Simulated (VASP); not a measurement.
# A VASP study of PmTe (PBEsol): structure first, properties next, part 3 of 5

Aim: relax PmTe, then compute properties on the relaxed cell. The cell is invented: it takes the structure of a Materials Project entry for PmS (space group 225 there), with some of its atoms replaced by other elements, volume scaled by an estimate. It may not be a known or stable phase.

VASP 6.6.1, plane waves and PAW; the level of theory is named at each step.

Still holding for the runs below: The cell holds one magnetic atom, so no antiferromagnetic order fits into it. Without U or exact exchange f electrons of an open shell on Pm come out too delocalised, which can shrink the cell and pin f bands at the Fermi level.

So far, moment of the cell, from the last line of the log (μB): step 2 (full relaxation (PBEsol)) 4.86. The relaxed cell has a = 6.313 Å (conventional setting).

The structure was built from a prototype and need not be the compound's stable phase.

### 5. Band structure (PBEsol)

This step: PBEsol, spin-polarised from a ferromagnetic start; plane waves and PAW (Pm, Te); invented cell (VASP 6.6.1).

The mesh alone shows little of the dispersion and can miss band extrema, so KPOINTS_OPT adds a path through the symmetry points after the self-consistent cycle.

INCAR reads:

```
SYSTEM = PmTe
PREC = Accurate
ENCUT = 450
EDIFF = 1E-06
NELM = 100
ISMEAR = 0
SIGMA = 0.05
LREAL = .FALSE.
ALGO = Normal
GGA = PS
ISPIN = 2
MAGMOM = 4.514 -0.056
LMAXMIX = 6
LORBIT = 11
LWAVE = .FALSE.
LCHARG = .FALSE.
```

POSCAR reads:

```
PmTe
1.0
    0.0000000000      3.1564414157      3.1564414157
    3.1564414157      0.0000000000      3.1564414157
    3.1564414157      3.1564414157      0.0000000000
Pm Te
1 1
Direct
    0.0000000000      0.0000000000      0.0000000000
    0.5000000000      0.5000000000      0.5000000000
```

KPOINTS reads:

```
Automatic mesh
0
Gamma
7 7 7
0 0 0
```

KPOINTS_OPT reads:

```
Line mode
16
Line-mode
Reciprocal
  0.00000000   0.00000000   0.00000000 GAMMA
  0.50000000   0.00000000   0.50000000 X

  0.50000000   0.00000000   0.50000000 X
  0.50000000   0.25000000   0.75000000 W

  0.50000000   0.25000000   0.75000000 W
  0.37500000   0.37500000   0.75000000 K

  0.37500000   0.37500000   0.75000000 K
  0.00000000   0.00000000   0.00000000 GAMMA

  0.00000000   0.00000000   0.00000000 GAMMA
  0.50000000   0.50000000   0.50000000 L

  0.50000000   0.50000000   0.50000000 L
  0.62500000   0.25000000   0.62500000 U

  0.62500000   0.25000000   0.62500000 U
  0.50000000   0.25000000   0.75000000 W

  0.50000000   0.25000000   0.75000000 W
  0.50000000   0.50000000   0.50000000 L

  0.50000000   0.50000000   0.50000000 L
  0.37500000   0.37500000   0.75000000 K

  0.62500000   0.25000000   0.62500000 U
  0.50000000   0.00000000   0.50000000 X
```

Potentials, in the order of the species: Pm and Te (PBE family, release 64).

On the command line:

```bash
$ mpirun -np 1 vasp_std
```

Output:

```text
[... set-up lines as in an earlier step ...]
 entering main loop
       N       E                     dE             d eps       ncg     rms          rms(c)
DAV:   1     0.156867059932E+03    0.15687E+03   -0.77720E+03  1280   0.153E+03
DAV:   2     0.529528947207E+01   -0.15157E+03   -0.14315E+03  1648   0.251E+02
DAV:   3    -0.126224299434E+02   -0.17918E+02   -0.17763E+02  1960   0.112E+02
DAV:   4    -0.132769948695E+02   -0.65456E+00   -0.65177E+00  1952   0.199E+01
DAV:   5    -0.133256083805E+02   -0.48614E-01   -0.48521E-01  1936   0.460E+00    0.281E+01
DAV:   6    -0.155149720636E+02   -0.21894E+01   -0.68342E+00  1728   0.299E+01    0.149E+01
DAV:   7    -0.151830140902E+02    0.33196E+00   -0.99180E+00  2064   0.335E+01    0.148E+01
DAV:   8    -0.147611962251E+02    0.42182E+00   -0.45779E+00  2048   0.171E+01    0.770E+00
DAV:   9    -0.147654512964E+02   -0.42551E-02   -0.71139E-01  2064   0.727E+00    0.308E+00
DAV:  10    -0.147310645240E+02    0.34387E-01   -0.15168E-01  2040   0.323E+00    0.955E-01
DAV:  11    -0.147268881484E+02    0.41764E-02   -0.59657E-02  2280   0.154E+00    0.823E-01
DAV:  12    -0.147423103620E+02   -0.15422E-01   -0.30654E-02  2016   0.125E+00    0.539E-01
DAV:  13    -0.147395277240E+02    0.27826E-02   -0.24454E-03  2080   0.379E-01    0.335E-01
DAV:  14    -0.147396075400E+02   -0.79816E-04   -0.11376E-03  2008   0.287E-01    0.136E-01
DAV:  15    -0.147395834682E+02    0.24072E-04   -0.29710E-04  2152   0.167E-01    0.479E-02
DAV:  16    -0.147395822827E+02    0.11855E-05   -0.37124E-05  1992   0.479E-02    0.252E-02
DAV:  17    -0.147395796339E+02    0.26488E-05   -0.90452E-06  1424   0.259E-02    0.653E-03
DAV:  18    -0.147395785299E+02    0.11040E-05   -0.31996E-06  1160   0.215E-02    0.478E-03
DAV:  19    -0.147395789100E+02   -0.38014E-06   -0.50118E-07   968   0.102E-02
   1 F= -.14739579E+02 E0= -.14731140E+02  d E =-.168787E-01  mag=     4.8568
 Start KPOINTS_OPT (optional k-point list driver)
k-point batch [1-20\160]
       N       E                     dE             ncg
DAV:   1     0.171796696229E+04   -0.60328E+04     1280
DAV:   2    -0.124344977265E+04   -0.29614E+04     1696
DAV:   3    -0.161213922258E+04   -0.36869E+03     1928
DAV:   4    -0.162775150177E+04   -0.15612E+02     2080
DAV:   5    -0.162904423732E+04   -0.12927E+01     1880
DAV:   6    -0.162915675398E+04   -0.11252E+00     2064
DAV:   7    -0.162916053855E+04   -0.37846E-02     1808
DAV:   8    -0.162916107945E+04   -0.54091E-03     1992
DAV:   9    -0.162916112908E+04   -0.49628E-04     1280
DAV:  10    -0.162916113430E+04   -0.52176E-05     1168
DAV:  11    -0.162916113473E+04   -0.43419E-06      912
[...]
k-point batch [141-160\160]
       N       E                     dE             ncg
DAV:   1     0.156045234110E+04   -0.10782E+05     1280
DAV:   2    -0.129717717202E+04   -0.28576E+04     1736
DAV:   3    -0.165841917764E+04   -0.36124E+03     1808
DAV:   4    -0.167191389026E+04   -0.13495E+02     2016
DAV:   5    -0.167292236828E+04   -0.10085E+01     1856
DAV:   6    -0.167295944292E+04   -0.37075E-01     2048
DAV:   7    -0.167296111293E+04   -0.16700E-02     1792
DAV:   8    -0.167296132380E+04   -0.21087E-03     1960
DAV:   9    -0.167296133634E+04   -0.12533E-04     1144
DAV:  10    -0.167296133950E+04   -0.31681E-05     1040
DAV:  11    -0.167296133972E+04   -0.21754E-06      808
```

Run time: 3.6 min. Hardware: 1 MPI rank of Intel Xeon Platinum 8488C (Sapphire Rapids), shared host; peak memory 0.22 GiB.

From OUTCAR (step 5):

```text
   NELECT =      21.0000    total number of electrons

 E-fermi :   6.9553

 spin component 1
 k-point     1 :       0.0000    0.0000    0.0000
  band No.  band energies     occupation
    ...
      8       5.0160      1.00000
      9       6.7822      1.00000
     10       6.7822      1.00000
     11       6.7822      1.00000
     12       6.9077      0.91100
     13       7.4678      0.00000
     14       7.5126      0.00000
     15       7.5128      0.00000
     16       7.5128      0.00000

 k-point     2 :       0.1429    0.0000    0.0000
  band No.  band energies     occupation
    ...
      8       4.6298      1.00000
      9       6.7342      1.00000
     10       6.7342      1.00000
     11       6.7832      1.00000
     12       6.8265      0.99987
     13       7.0883      0.00008
     14       7.1335      0.00000
     15       7.1335      0.00000
     16       7.8566      0.00000

  Total       -0.0043388     -0.0043388     -0.0043388      0.0000000      0.0000000     -0.0000000
  in kB       -0.1105236     -0.1105236     -0.1105236      0.0000000      0.0000000     -0.0000000
  external PRESSURE =      -0.1105236 kB  Pullay stress =       0.0000000 kB

 POSITION                                       TOTAL-FORCE (eV/Angst)
 -----------------------------------------------------------------------------------
      0.00000      0.00000      0.00000        -0.000000     -0.000000     -0.000000
      3.15644      3.15644      3.15644         0.000000      0.000000      0.000000
 -----------------------------------------------------------------------------------
    total drift:                                0.000000     -0.000000     -0.000000

  FREE ENERGIE OF THE ION-ELECTRON SYSTEM (eV)
  ---------------------------------------------------
  free  energy   TOTEN  =       -14.7395789100 eV

  energy  without entropy=      -14.7227001619  energy(sigma->0) =      -14.73113954

[... 10 parts as in an earlier step ...]

[... 13 further parts left out ...]
```

Spin-orbit coupling is off here; it can split and shift levels that hold much weight on Pm and Te by tenths of an eV or more.

This step gave:

* SCF cycles: 19
* pressure: -0.01105 GPa

Spin up. The electronic bands at the labelled points (eV, zero at the Fermi level; # counts the bands kept in this run, so #1 is VASP's band 6):

```csv
point,#5,#6,#7,#8,#9
Γ,-0.17,-0.17,-0.05,0.51,0.51
0.53 of the way,-0.24,-0.21,-0.21,0.00,0.16
X,-0.28,-0.16,-0.16,-0.05,0.12
0.47 of the way,-0.28,-0.16,-0.14,-0.06,0.07
W,-0.32,-0.15,-0.09,-0.09,0.00
0.47 of the way,-0.29,-0.16,-0.09,-0.07,0.01
K,-0.29,-0.16,-0.10,-0.07,0.03
0.47 of the way,-0.27,-0.18,-0.18,0.01,0.02
Γ,-0.17,-0.17,-0.05,0.51,0.51
0.47 of the way,-0.26,-0.19,-0.17,0.07,0.07
L,-0.30,-0.17,-0.16,-0.01,-0.01
0.47 of the way,-0.29,-0.17,-0.14,-0.03,0.00
U,-0.29,-0.16,-0.10,-0.07,0.03
0.53 of the way,-0.29,-0.16,-0.09,-0.07,0.01
W,-0.32,-0.15,-0.09,-0.09,0.00
0.47 of the way,-0.30,-0.17,-0.12,-0.04,0.00
L,-0.30,-0.17,-0.16,-0.01,-0.01
0.47 of the way,-0.29,-0.17,-0.14,-0.03,0.00
K,-0.29,-0.16,-0.10,-0.07,0.03
jump to U,-0.29,-0.16,-0.10,-0.07,0.03
0.53 of the way,-0.28,-0.16,-0.15,-0.05,0.12
X,-0.28,-0.16,-0.16,-0.05,0.12
```

Of the projections kept (Pm, Te), the largest for each band there, as a share of the weight inside these atoms' spheres; weight between the spheres isn't counted:

```csv
point,#5,#6,#7,#8,#9
Γ,Pm 1.00,Pm 1.00,Pm 1.00,Pm 0.90,Pm 0.90
X,Pm 1.00,Pm 0.99,Pm 0.99,Pm 1.00,Pm 1.00
W,Pm 1.00,Pm 0.99,Pm 0.99,Pm 0.99,Pm 1.00
K,Pm 1.00,Pm 0.99,Pm 0.99,Pm 1.00,Pm 0.99
Γ,Pm 1.00,Pm 1.00,Pm 1.00,Pm 0.90,Pm 0.90
L,Pm 1.00,Pm 1.00,Pm 0.99,Pm 1.00,Pm 1.00
```

The electronic bands as a text plot (rows in eV):

```
    0.4 |*                       ***
    0.2 | **********          ***  ****                       ***
   -0.1 |*** ****************************************************
   -0.3 |  **********************   *****************************
   -0.6 |    *                                 *              *
   -0.8 |     *    *                                           *
   -1.0 |      ** *                                             *
   -1.3 |        *
   -1.5 |
   -1.8 |
   -2.0 |**                     ****
   -2.2 |  **                   *  **
   -2.5 |    *****            **     *                          *
   -2.7 | *       *            **   *                          *
   -3.0 |          *    *    **       *       **             ***
   -3.2 |  *        *  * *****         **   **  *   **     **
   -3.4 |           ***   *    *     *   *****   ************ *
   -3.7 |   *    *********    *               *****          ****
   -3.9 |       *      **                      **  *         *
   -4.2 |    ***         *            *       *
   -4.4 |                 *  *               *      *       *
   -4.6 |                  **          *             *     *
   -4.9 |                               *   *         *
   -5.1 |                                ***           ****
         Γ       X    W  K        Γ      L     U  W     L   K|U X
```

Spin down. Electronic bands along the path, in eV, zero at the Fermi level; # counts the bands kept in this run, so #1 is VASP's band 6:

```csv
point,#1,#2,#3,#4,#5,#6,#7
Γ,-1.69,-1.69,-1.69,1.10,1.10,1.10,1.87
0.53 of the way,-3.92,-2.21,-2.21,-0.09,2.34,2.55,2.67
X,-3.50,-2.30,-2.30,-0.67,2.73,2.85,2.97
0.47 of the way,-3.45,-2.92,-2.70,0.09,2.73,2.76,2.93
W,-3.54,-3.21,-3.21,1.73,1.73,2.73,2.93
0.47 of the way,-3.59,-3.33,-2.97,1.03,2.37,2.73,2.93
K,-3.62,-3.38,-2.80,0.64,2.66,2.77,2.91
0.47 of the way,-4.13,-3.02,-2.66,1.61,1.89,2.47,2.72
Γ,-1.69,-1.69,-1.69,1.10,1.10,1.10,1.87
0.47 of the way,-3.50,-2.56,-2.56,1.20,1.79,1.79,2.65
L,-4.98,-3.25,-3.25,1.97,2.80,2.89,2.89
0.47 of the way,-4.60,-3.24,-3.13,1.78,2.49,2.78,2.86
U,-3.62,-3.38,-2.80,0.64,2.66,2.77,2.91
0.53 of the way,-3.59,-3.33,-2.97,1.03,2.37,2.73,2.93
W,-3.54,-3.21,-3.21,1.73,1.73,2.73,2.93
0.47 of the way,-4.35,-3.22,-3.10,1.83,2.09,2.73,2.92
L,-4.98,-3.25,-3.25,1.97,2.80,2.89,2.89
0.47 of the way,-4.60,-3.24,-3.13,1.78,2.49,2.78,2.86
K,-3.62,-3.38,-2.80,0.64,2.66,2.77,2.91
jump to U,-3.62,-3.38,-2.80,0.64,2.66,2.77,2.91
0.53 of the way,-3.48,-2.75,-2.44,-0.28,2.73,2.83,2.94
X,-3.50,-2.30,-2.30,-0.67,2.73,2.85,2.97
```

Of the projections kept (Pm, Te), the largest for each band there, as a share of the weight inside these atoms' spheres; weight between the spheres isn't counted:

```csv
point,#1,#2,#3,#4,#5,#6,#7
Γ,Te 0.89,Te 0.89,Te 0.89,Pm 0.87,Pm 0.87,Pm 0.87,Pm 0.84
X,Te 0.80,Te 0.87,Te 0.87,Pm 0.84,Pm 1.00,Pm 0.99,Pm 0.86
W,Te 0.83,Te 0.80,Te 0.80,Pm 0.79,Pm 0.79,Pm 1.00,Pm 0.99
K,Te 0.82,Te 0.80,Te 0.82,Pm 0.75,Pm 0.98,Pm 0.99,Pm 0.99
Γ,Te 0.89,Te 0.89,Te 0.89,Pm 0.87,Pm 0.87,Pm 0.87,Pm 0.84
L,Te 0.83,Te 0.79,Te 0.79,Pm 0.90,Pm 1.00,Pm 0.99,Pm 0.99
```

The electronic bands as a text plot (rows in eV, shown from -5.0 to 2.2 only):

```
    2.0 |****        **    **  *****  *  ***     *    *****
    1.7 |* *                 *   **  *  *   *     ****     *
    1.4 | *          **   *   ***   *  *     *   *
    1.1 |*             * *     ********                     *
    0.8 | *                                   * *            *
    0.6 |  *        *   *                      *
    0.3 |   *                                                 *
    0.0 |    *     *
   -0.3 |     **                                               *
   -0.6 |       ***                                             *
   -0.9 |
   -1.2 |
   -1.5 |                         *
   -1.8 |***                    ** *
   -2.1 |   ****               **   *
   -2.4 | *     ***           ***   **                         **
   -2.7 |          *    *    **       *        *             ***
   -3.0 |  *        **** *****       * **   *** ** ****   ***
   -3.3 |          ********    *         ***********************
   -3.6 |   *   ***  ****     *                ****          *  *
   -3.9 |    ***         *            *       *    **
   -4.2 |                 * **         *     *              *
   -4.5 |                  *                *        *     *
   -4.8 |                               ****          *****
         Γ       X    W  K        Γ      L     U  W     L   K|U X
```

There is no gap at this level.

### 6. Density of states (PBEsol)

Here the states are counted by energy and projected on the atoms. The mesh is finer than in the run before.

Changes to INCAR since step 5:

```diff
@@ -5,3 +5,3 @@
 NELM = 100
-ISMEAR = 0
+ISMEAR = -5
 SIGMA = 0.05
@@ -16 +16,2 @@
 LCHARG = .FALSE.
+NEDOS = 2001
```

POSCAR is that of step 5.

KPOINTS reads:

```
Automatic mesh
0
Gamma
11 11 11
0 0 0
```

On the command line:

```bash
$ mpirun -np 1 vasp_std
```

Output:

```text
[... set-up lines as in an earlier step ...]
 entering main loop
       N       E                     dE             d eps       ncg     rms          rms(c)
DAV:   1     0.157385166992E+03    0.15739E+03   -0.78191E+03  3592   0.152E+03
DAV:   2     0.570389084342E+01   -0.15168E+03   -0.14402E+03  4568   0.250E+02
DAV:   3    -0.126557346481E+02   -0.18360E+02   -0.18208E+02  5464   0.111E+02
DAV:   4    -0.132721711534E+02   -0.61644E+00   -0.61304E+00  5512   0.196E+01
DAV:   5    -0.133148962738E+02   -0.42725E-01   -0.42715E-01  5464   0.424E+00    0.282E+01
DAV:   6    -0.154597610380E+02   -0.21449E+01   -0.67904E+00  4752   0.300E+01    0.149E+01
DAV:   7    -0.152067950942E+02    0.25297E+00   -0.10258E+01  5760   0.338E+01    0.152E+01
DAV:   8    -0.147534377491E+02    0.45336E+00   -0.46504E+00  5728   0.174E+01    0.767E+00
DAV:   9    -0.147571800558E+02   -0.37423E-02   -0.69802E-01  5856   0.715E+00    0.325E+00
DAV:  10    -0.147042620162E+02    0.52918E-01   -0.13795E-01  5608   0.285E+00    0.192E+00
DAV:  11    -0.146655344349E+02    0.38728E-01   -0.84783E-03  6656   0.902E-01    0.131E+00
DAV:  12    -0.147606829375E+02   -0.95149E-01   -0.12935E+00  5344   0.324E+00    0.243E+00
DAV:  13    -0.147319264917E+02    0.28756E-01   -0.32724E-02  5712   0.206E+00    0.106E+00
DAV:  14    -0.147305828393E+02    0.13437E-02   -0.15009E-02  6208   0.104E+00    0.327E-01
DAV:  15    -0.147308386144E+02   -0.25578E-03   -0.13641E-03  5784   0.390E-01    0.761E-02
DAV:  16    -0.147308856473E+02   -0.47033E-04   -0.89914E-05  5632   0.910E-02    0.538E-02
DAV:  17    -0.147308943642E+02   -0.87169E-05   -0.15783E-05  5800   0.428E-02    0.242E-02
DAV:  18    -0.147309204699E+02   -0.26106E-04   -0.14814E-05  4752   0.351E-02    0.697E-03
DAV:  19    -0.147309235527E+02   -0.30828E-05   -0.16017E-06  3232   0.135E-02    0.386E-03
DAV:  20    -0.147309210319E+02    0.25208E-05   -0.26317E-07  2608   0.825E-03    0.242E-03
DAV:  21    -0.147309199939E+02    0.10380E-05   -0.96971E-08  2568   0.421E-03    0.154E-03
DAV:  22    -0.147309188832E+02    0.11107E-05   -0.49721E-08  2456   0.332E-03    0.683E-04
DAV:  23    -0.147309188007E+02    0.82504E-07   -0.25349E-08  2296   0.253E-03
   1 F= -.14730919E+02 E0= -.14730919E+02  d E =0.000000E+00  mag=     4.8671
 -----------------------------------------------------------------------------
|                                                                             |
|           W    W    AA    RRRRR   N    N  II  N    N   GGGG   !!!           |
|           W    W   A  A   R    R  NN   N  II  NN   N  G    G  !!!           |
|           W    W  A    A  R    R  N N  N  II  N N  N  G       !!!           |
|           W WW W  AAAAAA  RRRRR   N  N N  II  N  N N  G  GGG   !            |
|           WW  WW  A    A  R   R   N   NN  II  N   NN  G    G                |
|           W    W  A    A  R    R  N    N  II  N    N   GGGG   !!!           |
|                                                                             |
|     Tetrahedron method does not include variations of the Fermi             |
|     occupations, so forces and stress will be inaccurate. We suggest        |
|     using a different smearing scheme ISMEAR = 1 or 2 for metals in         |
|     relaxations.                                                            |
|                                                                             |
 -----------------------------------------------------------------------------
```

It took 2.7 min on 1 MPI rank; peak memory 0.27 GiB.

Parts of OUTCAR (step 6):

```text
   k-points           NKPTS =     56   k-points in BZ     NKDIM =     56   number of bands    NBANDS=     16

   NELECT =      21.0000    total number of electrons

 E-fermi :   6.9651

 spin component 1
 k-point     1 :       0.0000    0.0000    0.0000
  band No.  band energies     occupation
    ...
      8       5.0173      1.00000
      9       6.7914      1.00000
     10       6.7914      1.00000
     11       6.7914      1.00000
     12       6.9144      1.00000
     13       7.4661      0.00000
     14       7.4662      0.00000
     15       7.5200      0.00000
     16       7.5205      0.00000

 k-point     2 :       0.0909    0.0000    0.0000
  band No.  band energies     occupation
    ...
      8       4.8428      1.00000
      9       6.7675      1.00000
     10       6.7675      1.00000
     11       6.7918      1.00000
     12       6.8777      1.00000
     13       7.1674      0.00000
     14       7.2515      0.00000
     15       7.2515      0.00000
     16       7.6774      0.00000

  Total       -0.0031348     -0.0031348     -0.0031348     -0.0000000      0.0000000      0.0000000
  in kB       -0.0798529     -0.0798529     -0.0798529     -0.0000000      0.0000000      0.0000000
  external PRESSURE =      -0.0798529 kB  Pullay stress =       0.0000000 kB

  FREE ENERGIE OF THE ION-ELECTRON SYSTEM (eV)
  ---------------------------------------------------
  free  energy   TOTEN  =       -14.7309188007 eV

  energy  without entropy=      -14.7309188007  energy(sigma->0) =      -14.73091880

 magnetization (x)
# of ion       s       p       d       f       tot
--------------------------------------------------
    1       -0.014   0.003   0.085   4.445   4.518
    2       -0.008  -0.062   0.013   0.000  -0.057
--------------------------------------------------
tot         -0.022  -0.060   0.098   4.445   4.461

[... 7 parts as in an earlier step ...]

[... 15 further parts left out ...]
```

Flat bands give spikes narrower than the energy grid here, so the curve is not tabled. With tetrahedra the forces and stress of a metal are not exact derivatives of the energy.

This step gave:

* SCF cycles: 23
* irreducible k-points: 56
* free energy (TOTEN): -14.73 eV
* Fermi energy: 6.965 eV
* pressure: -0.007985 GPa
* moment of the cell, from the last line of the log: 4.867 μB
* least gap on mesh and path: 0 eV
* DOS at the Fermi level, one point of the energy grid: 31.40 states/eV/cell

The finer mesh and the other smearing move the Fermi level by +0.01 eV from the 7×7×7 run, a small shift, which tests the Fermi level alone.

(Continued in part 4 of 5.)

[Lines on the potential files, build, host, timing and source positions are cut from VASP's logs without a mark.]

[Logs are printed without paths, hosts, clocks, repeated set-up lines and the standing remarks that a program may print on its own settings, such as how far it seeks lower states.]

[Hosts, paths, dates, database ids (printed as entryN), source tags and the programs' standing remarks are cut or masked in the printed files.]

[In band tables of VASP the shares of atoms and orbitals are scaled to a sum of 1 inside the atoms' spheres.]
